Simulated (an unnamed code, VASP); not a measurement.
# CsPbBr3: VASP beside the unnamed code

One calculation is typed for both programs; each brings its own data sets. How far apart do they land? The cell is taken from a series of runs on this material, whose earlier steps may have relaxed, scaled, displaced or heated it; both programs get it as it stands.

Method: plane waves, with VASP 6.6.1 beside it; G0W0 gap at HF with an exact-exchange share of 1, in the unnamed code.

## (1) Starting point

It takes space group Pm-3m (No. 221, cubic). Conventional cell: a = 5.870 Å, b = 5.870 Å, c = 5.870 Å, α = 90.00°, β = 90.00°, γ = 90.00°. Nearest to Cs lie 12 Br at 4.15 Å. Pb has 6 Br at 2.94 Å nearest. Br has 2 Pb at 2.94 Å and 4 Cs at 4.15 Å nearest. Farther neighbours and most contacts between anions are not listed.

Coordinates:

```xyz
5
Lattice="5.8700 0.0000 0.0000 0.0000 5.8700 0.0000 0.0000 0.0000 5.8700" Properties=species:S:1:pos:R:3 pbc="T T T"
Cs    0.0000    0.0000    0.0000
Pb    2.9350    2.9350    2.9350
Br    0.0000    2.9350    2.9350
Br    2.9350    0.0000    2.9350
Br    2.9350    2.9350    0.0000
```

## (2) VASP: G0W0 gap, HF with an exact-exchange share of 1

Quasiparticle shifts depend on high empty states and on the cores, so they are the hardest test of two PAW sets.

Lines of VASP's logs that name or quote its potential files are left out.

The run reads the wave functions of an earlier VASP run, which isn't shown here.

The input, INCAR:

```
SYSTEM = CsPbBr3
PREC = Accurate
ENCUT = 300
ISMEAR = 0
SIGMA = 0.01
LREAL = .FALSE.
LHFCALC = .TRUE.
AEXX = 1
GGA = PE
ALDAC = 0
AGGAC = 0
LASPH = .TRUE.
NBANDS = 482
PRECFOCK = Fast
ALGO = EVGW0
NELMGW = 1
ENCUTGW = 100
NOMEGA = 64
NBANDSGW = 31
LWAVE = .FALSE.
LCHARG = .FALSE.
```

The input, POSCAR:

```
CsPbBr3
1.0
    5.8700000000      0.0000000000      0.0000000000
    0.0000000000      5.8700000000      0.0000000000
    0.0000000000      0.0000000000      5.8700000000
Cs Pb Br
1 1 3
Direct
    0.0000000000      0.0000000000      0.0000000000
    0.5000000000      0.5000000000      0.5000000000
    0.0000000000      0.5000000000      0.5000000000
    0.5000000000      0.0000000000      0.5000000000
    0.5000000000      0.5000000000      0.0000000000
```

The input, KPOINTS:

```
Automatic mesh
0
Gamma
2 2 2
0 0 0
```

The projector-augmented-wave data sets are Cs_sv_GW, Pb_d_GW and Br_GW (PBE family, release 64).

The run is started by

```console
export OMP_NUM_THREADS=3
mpirun -np 1 vasp_std
```

Numbers of over 12 decimals in the logs are rounded to 6 here.

What it wrote:

```text
[banner, memory and clock lines left out]
running    1 mpi-ranks, on    1 nodes
 distrk:  each k-point on    1 cores,    1 groups
 distr:  one band on    1 cores,    1 groups
 Offloading initialized ...    1 GPUs detected
 POSCAR found type information on POSCAR CsPbBr
 POSCAR found :  3 types and       5 ions
|                                                                             |
|           W    W    AA    RRRRR   N    N  II  N    N   GGGG   !!!           |
|           W    W   A  A   R    R  NN   N  II  NN   N  G    G  !!!           |
|           W    W  A    A  R    R  N N  N  II  N N  N  G       !!!           |
|           W WW W  AAAAAA  RRRRR   N  N N  II  N  N N  G  GGG   !            |
|           WW  WW  A    A  R   R   N   NN  II  N   NN  G    G                |
|           W    W  A    A  R    R  N    N  II  N    N   GGGG   !!!           |
|                                                                             |
|     The default for ENCUTGWSOFT is different in this version of VASP.       |
|     please manually set ENCUTGWSOFT =100 in the INCAR file.                 |
|                                                                             |

 LDA part: xc-table for (Slater+PW92), standard interpolation
 found WAVECAR, reading the header
 POSCAR, INCAR and KPOINTS ok, starting setup
 FFT: planning ... GRIDC
 FFT: planning ... GRID_SOFT
 FFT: planning ... GRID
 reading WAVECAR
 the WAVECAR file was read successfully
 initial charge from wavefunction

 The Fermi energy was updated, please check that it is located mid-gap
 values below the HOMO (VB) or above the LUMO (CB) will cause erroneous energies
 E-fermi :   2.6187

 calculate exact exchange contribution
 the WAVEDER file was read successfully
energies w=
    0.000    0.000    3.494    0.000    6.983    0.000   10.460    0.000
   13.920    0.000   17.360    0.000   20.773    0.000   24.157    0.000
   27.509    0.000   30.826    0.000   34.106    0.000   37.349    0.000
   40.553    0.000   43.720    0.000   46.850    0.000   49.945    0.000
   53.006    0.000   56.035    0.000   59.036    0.000   62.011    0.000
   64.963    0.000   67.896    0.000   70.813    0.000   73.719    0.000
   76.618    0.000   79.514    0.000   82.411    0.000   85.315    0.000
   88.230    0.000   91.162    0.000   94.116    0.000   97.098    0.000
  100.115    0.000  103.172    0.000  106.277    0.000  109.437    0.000
  112.661    0.000  115.957    0.000  119.334    0.000  122.803    0.000
  126.375    0.000  130.062    0.000  133.878    0.000  137.838    0.000
  141.958    0.000  146.258    0.000  150.758    0.000  155.483    0.000
  160.459    0.000  165.718    0.000  171.294    0.000  177.228    0.000
  183.567    0.000  190.367    0.000  197.691    0.000  205.615    0.000
  214.230    0.000  223.643    0.000  233.985    0.000  245.414    0.000
  258.124    0.000  272.360    0.000  288.425    0.000  306.709    0.000
 responsefunction array rank=     480
 LDA part: xc-table for (Slater+PW92), standard interpolation

 allocating  64 responsefunctions rank=   480
 shmem allocating  64 responsefunctions rank=   480
 response function shared by NCSHMEM nodes    1
 Doing            64  frequencies on each core in blocks of            64
NQ=   1    0.0000    0.0000    0.0000,
|.........|.........|.........|.........|.........|.........|.........|.........
 performed        288000 updates of chi_q(r,r)
 total number of BLAS operations        490.41 Gflops
NQ=   2    0.5000    0.0000    0.0000,
|.........|.........|.........|.........|.........|.........|.........|.........
 performed        695000 updates of chi_q(r,r)
 total number of BLAS operations       1199.18 Gflops
NQ=   3    0.5000    0.5000    0.0000,
|.........|.........|.........|.........|.........|.........|.........|.........
 performed       1102000 updates of chi_q(r,r)
 total number of BLAS operations       1914.05 Gflops
NQ=   4    0.5000    0.5000    0.5000,
|.........|.........|.........|.........|.........|.........|.........|.........
 performed       1390000 updates of chi_q(r,r)
 total number of BLAS operations       2445.71 Gflops
 resolving degeneracies of screened two electron integrals

 calculate QP shifts <psi_nk| G(iteration)W_0 |psi_nk>: iteration 1
 entering main loop
```

Parts of OUTCAR (step 2):

```text
ion  position               nearest neighbor table
   1  0.000  0.000  0.000-
   2  0.500  0.500  0.500-   3 2.94   4 2.94   5 2.94   5 2.94   4 2.94   3 2.94
   3  0.000  0.500  0.500-   2 2.94   2 2.94
   4  0.500  0.000  0.500-   2 2.94   2 2.94
   5  0.500  0.500  0.000-   2 2.94   2 2.94

  LATTYP: Found a simple cubic cell.
 ALAT       =     5.8700000000

 Subroutine GETGRP returns: Found 48 space group operations
 (whereof 48 operations were pure point group operations)

The static configuration has the point symmetry O_h .

 Found      4 irreducible k-points:

   k-points           NKPTS =      4   k-points in BZ     NKDIM =      8   number of bands    NBANDS=    482

   dimension x,y,z NGX =    36 NGY =   36 NGZ =   36
   dimension x,y,z NGXF=    72 NGYF=   72 NGZF=   72

   ENCUT  =  300.0 eV  22.05 Ry    4.70 a.u.   8.29  8.29  8.29*2*pi/ulx,y,z

   NELECT =      46.0000    total number of electrons

  energy-cutoff  :      300.00
  volume of cell :      202.26
      direct lattice vectors                 reciprocal lattice vectors
     5.870000000  0.000000000  0.000000000     0.170357751  0.000000000  0.000000000
     0.000000000  5.870000000  0.000000000     0.000000000  0.170357751  0.000000000
     0.000000000  0.000000000  5.870000000     0.000000000  0.000000000  0.170357751

 k-points in reciprocal lattice and weights: Automatic mesh
   0.00000000  0.00000000  0.00000000       0.125
   0.50000000  0.00000000  0.00000000       0.375
   0.50000000  0.50000000  0.00000000       0.375
   0.50000000  0.50000000  0.50000000       0.125

 E-fermi :   2.6187

 QP shifts <psi_nk| G(iteration)W_0 |psi_nk>: iteration 1
 for sc-GW calculations column KS-energies equals QP-energies in previous step
 and V_xc(KS)=  KS-energies - (<T + V_ion + V_H > + <T+V_H+V_ion>^1  + <V_x>^1)
 k-point   1 :       0.0000    0.0000    0.0000
  band No.  KS-energies  QP-energies   sigma(KS)   V_xc(KS)     V^pw_x(r,r')   Z            occupation Imag(sigma)
    ...
     20      -5.1082      -3.8099     -14.9052     -16.3579     -16.3510       0.8937       2.0000       0.3043
     21      -4.8730      -3.5955     -15.1310     -16.5594     -16.5523       0.8943       2.0000       0.2988
     22      -4.8730      -3.5955     -15.1310     -16.5594     -16.5523       0.8943       2.0000       0.2988
     23      -4.8730      -3.5955     -15.1310     -16.5594     -16.5523       0.8943       2.0000       0.2988
     24       7.7476       5.6492      -4.5808      -2.3003      -2.2994       0.9201       0.0000      -0.2588
     25       8.8217       6.8067      -4.4363      -2.2500      -2.2508       0.9216       0.0000      -0.2550
     26       8.8217       6.8067      -4.4363      -2.2500      -2.2508       0.9216       0.0000      -0.2550
     27       9.8670       7.7117      -5.2174      -2.8653      -2.8657       0.9163       0.0000      -0.2682
    ...

 k-point   2 :       0.5000    0.0000    0.0000
  band No.  KS-energies  QP-energies   sigma(KS)   V_xc(KS)     V^pw_x(r,r')   Z            occupation Imag(sigma)
    ...
     20      -5.2264      -3.9376     -14.7199     -16.1619     -16.1552       0.8937       2.0000       0.3045
     21      -5.0331      -3.7470     -14.9679     -16.4062     -16.3992       0.8942       2.0000       0.3020
     22      -5.0331      -3.7470     -14.9679     -16.4062     -16.3992       0.8942       2.0000       0.3020
     23      -3.6080      -2.7385     -15.2888     -16.2546     -16.2486       0.9003       2.0000       0.2505
     24       7.8235       5.5505      -8.1025      -5.5877      -5.5870       0.9039       0.0000      -0.2819
     25       9.3805       7.2715      -5.0147      -2.7168      -2.7166       0.9178       0.0000      -0.2696
     26       9.8588       7.7506      -4.6547      -2.3584      -2.3566       0.9181       0.0000      -0.2732
     27      10.0836       8.0335      -4.9356      -2.7028      -2.7043       0.9182       0.0000      -0.2674
    ...

 k-point   3 :       0.5000    0.5000    0.0000
  band No.  KS-energies  QP-energies   sigma(KS)   V_xc(KS)     V^pw_x(r,r')   Z            occupation Imag(sigma)
    ...
     20      -5.3755      -4.0761     -14.6854     -16.1422     -16.1356       0.8920       2.0000       0.3086
     21      -5.2474      -3.9239     -15.4295     -16.9168     -16.9072       0.8898       2.0000       0.3098
     22      -4.4574      -3.1982     -15.2360     -16.6444     -16.6373       0.8940       2.0000       0.2915
     23      -2.3953      -1.7540     -15.2620     -15.9733     -15.9689       0.9017       2.0000       0.2202
     24       7.2073       4.9747      -7.7892      -5.3265      -5.3256       0.9066       0.0000      -0.2709
     25       7.2073       4.9747      -7.7892      -5.3265      -5.3256       0.9066       0.0000      -0.2709
     26      10.3207       7.9787      -7.8686      -5.2771      -5.2760       0.9038       0.0000      -0.3118
     27      10.4593       8.2931      -5.2370      -2.8735      -2.8736       0.9165       0.0000      -0.2741
    ...

 k-point   4 :       0.5000    0.5000    0.5000
  band No.  KS-energies  QP-energies   sigma(KS)   V_xc(KS)     V^pw_x(r,r')   Z            occupation Imag(sigma)
    ...
     20      -4.4478      -3.1858     -15.2519     -16.6620     -16.6548       0.8950       2.0000       0.2917
     21      -4.4478      -3.1858     -15.2519     -16.6620     -16.6548       0.8950       2.0000       0.2917
     22      -4.4478      -3.1858     -15.2519     -16.6620     -16.6548       0.8950       2.0000       0.2917
     23      -1.3067      -0.8351     -15.3125     -15.8337     -15.8308       0.9049       2.0000       0.1988
     24       6.5440       4.3483      -7.3562      -4.9418      -4.9408       0.9094       0.0000      -0.2625
     25       6.5440       4.3483      -7.3562      -4.9418      -4.9408       0.9094       0.0000      -0.2625
     26       6.5440       4.3483      -7.3562      -4.9418      -4.9408       0.9094       0.0000      -0.2625
     27       9.4203       7.2723      -4.6451      -2.3047      -2.3049       0.9178       0.0000      -0.2651
    ...
```

## Correction: the frequency grid was too coarse

VASP gave no warning about it, but the frequency grid of VASP's run of step 2 is coarse. NOMEGA = 64 has to cover frequencies up to 307 eV, and near 10 eV its points are 3.48 eV apart. Unless CSHIFT is set, fewer frequencies also mean a wider broadening of the response, and a wide broadening shifts the quasiparticle levels.

The rerun takes more frequencies, sets the end of the grid's dense part (OMEGAMAX), and fixes CSHIFT so that grid and broadening can be tested one at a time. After a fresh ground state and empty bands, the GW step runs with these changes:

```diff
-NBANDS = 482
+NBANDS = 484
-NOMEGA = 64
+NOMEGA = 384
+MAXMEM = 1400
+OMEGAMAX = 30
+CSHIFT = 0.2
```

MAXMEM only caps each rank's memory. NBANDS is rounded up to a multiple of the ranks. Started by `mpirun -np 11 vasp_std`, it gives these band edges in OUTCAR:

```text
 k-point   4 :       0.5000    0.5000    0.5000
  band No.  KS-energies  QP-energies   sigma(KS)   V_xc(KS)     V^pw_x(r,r')   Z            occupation Imag(sigma)
    ...
     23      -1.3067      -0.7969     -15.2642     -15.8337     -15.8308       0.8952       2.0000       0.0079
     24       6.5441       4.2498      -7.4850      -4.9417      -4.9408       0.9021       0.0000      -0.0176
```

All runs of the test:

| run | NOMEGA | OMEGAMAX (eV) | CSHIFT (eV) | spacing near 10 eV (eV) | gap (eV) |
| --- | --- | --- | --- | --- | --- |
| first run | 64 | default | default | 3.48 | 5.183 |
| the same again | 64 | default | default | 3.48 | 5.184 |
| test | 192 | 30 | 0.4 | 0.30 | 5.055 |
| test | 192 | 30 | 0.2 | 0.30 | 5.059 |
| rerun | 384 | 30 | 0.2 | 0.15 | 5.047 |

Doubling the grid from 192 to 384 points moves the gap by 12 meV. Halving the broadening from 0.4 to 0.2 eV moves it by 4 meV. That leaves about 0.02 eV of doubt from the frequency integration. The first run was on 1 × NVIDIA H100 80GB HBM3 (shared with other runs) with 1 MPI rank × 3 threads of AMD EPYC 7R13 (Zen 3), shared host. The new runs used another build of VASP 6.6.1, on 11 MPI ranks of AMD EPYC (Zen 3) in a virtual machine, shared host.

The quasiparticle gap on this mesh is 5.05 eV, not 5.18 eV: the first grid put it 0.14 eV (3 %) too high. Any other number that rests on VASP's first quasiparticle levels is still that of the coarse grid. Convergence in the bands, the response cutoff and the k mesh is a separate matter, which this test doesn't settle.

[end of part 1 of 2]

[Lines on the potential files, build, host, timing and source positions are cut from VASP's logs without a mark.]

[Logs are printed without paths, hosts, clocks, repeated set-up lines and the standing remarks that a program may print on its own settings, such as how far it seeks lower states.]

[Hosts, paths, dates, database ids (printed as entryN), source tags and the programs' standing remarks are cut or masked in the printed files.]
